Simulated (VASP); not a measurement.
Write the native input for VASP 6.6.1 that does the following.

```yaml
Task: relaxation of cell and atoms
Functional: PBE
Potentials_or_basis: VASP PAW PBE potentials, release 64 (Zn, Te, O)
Cutoff: 520 eV
k_mesh: 6 × 6 × 6
Occupations: gaussian, width 0.15 eV
Spin: no spin polarisation
Further_INCAR_settings: PREC = Normal; LREAL = Auto; ALGO = Fast; EDIFF = 1e-05; ISYM = 0; IBRION = 2; EDIFFG = -0.03; NSW = 110; ISIF = 3
```

The structure of Zn4Te3O lies in POSCAR:

```
Zn4Te3O
1.0
   -2.9166720500      2.9988121800      5.5402145400
    2.9652727300     -2.9968152400      5.5642242400
    2.8396233200      2.9197665100     -5.5391857400
Zn Te O
4 3 1
Direct
    0.6562408700      0.7078497700      0.5783039300
    0.0945715900      0.1228957000      0.4053535200
    0.3049811000      0.9001766300      0.0194201300
    0.9082671900      0.2900494400      0.9988938900
    0.4851457600      0.5083312400      0.0047679700
    0.2500934200      0.7735776200      0.5057868800
    0.7538698500      0.2551498200      0.5307433400
    0.0033091200      0.0088912300      0.0110196400
```

The cell was built by a generator and needn't be a form met in nature.

These files were run (other wordings do the same):

INCAR

```
ALGO     = Fast           # electronic algorithm
EDIFF    = 1E-5           # SCF threshold, eV
EDIFFG   = -0.03          # ionic threshold
ENCUT    = 520            # plane-wave cutoff, eV
GGA      = PE             # functional
IBRION   = 2              # ionic algorithm
ISIF     = 3              # what is computed and relaxed
ISMEAR   = 0              # smearing method
ISYM     = 0            
KPAR     = 8            
LASPH    = True           # aspherical terms in the spheres
LCHARG   = False          # write CHGCAR
LREAL    = Auto         
LWAVE    = False          # write WAVECAR
NELM     = 80             # most SCF steps
NSW      = 110            # ionic steps
PREC     = Normal         # precision mode
SIGMA    = 0.15           # smearing width, eV
```

KPOINTS

```
k-points
0
Gamma
  6 6 6
```

Potentials or basis: VASP PAW PBE potentials, release 64 (Zn, Te, O).

Run with:

```console
$ cat potpaw_PBE.64/Zn/POTCAR potpaw_PBE.64/Te/POTCAR potpaw_PBE.64/O/POTCAR > POTCAR
$ mpirun -np 8 vasp_std > vasp.out
```

Results of the run:

The relaxed volume is 24.04 Å³/atom, the relaxed cell is a = 7.004 Å, b = 7.006 Å, c = 7.002 Å, α = 130.84°, β = 130.86°, γ = 72.02° and the space group after relaxing (to 0.05 Å) is I-42m (No. 121). The energy gained by relaxing is 71.5 meV/atom, the ionic steps are 20 and the pressure after relaxing is 0.0 GPa. The largest force after relaxing is 0.018 eV/Å. The band gap on the k mesh is 0.31 eV, direct.

Caveat: spin-orbit coupling is left out, which moves the levels of the heavy elements.

Wall time 21 min on 8 MPI ranks on Intel(R) Xeon(R) Platinum 8488C (Sapphire Rapids) (shared host), peak memory 0.69 GiB a rank.

Refining the calculation:

The output of the VASP run above holds a warning:

```
You have a (more or less) 'small supercell' and for smaller cells
it is recommended to use the reciprocal-space projection scheme!
The real-space optimization is not efficient for small cells and it
is also less accurate ...
Therefore, set LREAL=.FALSE. in the INCAR file.
```

LREAL = Auto evaluates the projectors on a real-space grid. That approximation is meant to save time in large cells, and LREAL = .FALSE. avoids its error.

The run was repeated with this line in the INCAR, all else as before:

```
LREAL = .FALSE.
```

The warning no longer appears.

|  | first run | second run |
| --- | --- | --- |
| relaxed volume per atom (Å³) | 24.04 | 24.03 |
| relaxed length of the first cell vector (Å) | 7.004 | 6.995 |
| relaxed length of the second cell vector (Å) | 7.006 | 6.997 |
| relaxed length of the third cell vector (Å) | 7.002 | 6.995 |
| gap on the k mesh (eV) | 0.31 | 0.31 |

Here the values hardly move, which could only be known by checking.

Both runs used VASP 6.6.1, the later one in a build with local bug fixes. The second took 83 min on one core of an Intel Xeon 6975P-C, on a shared host.
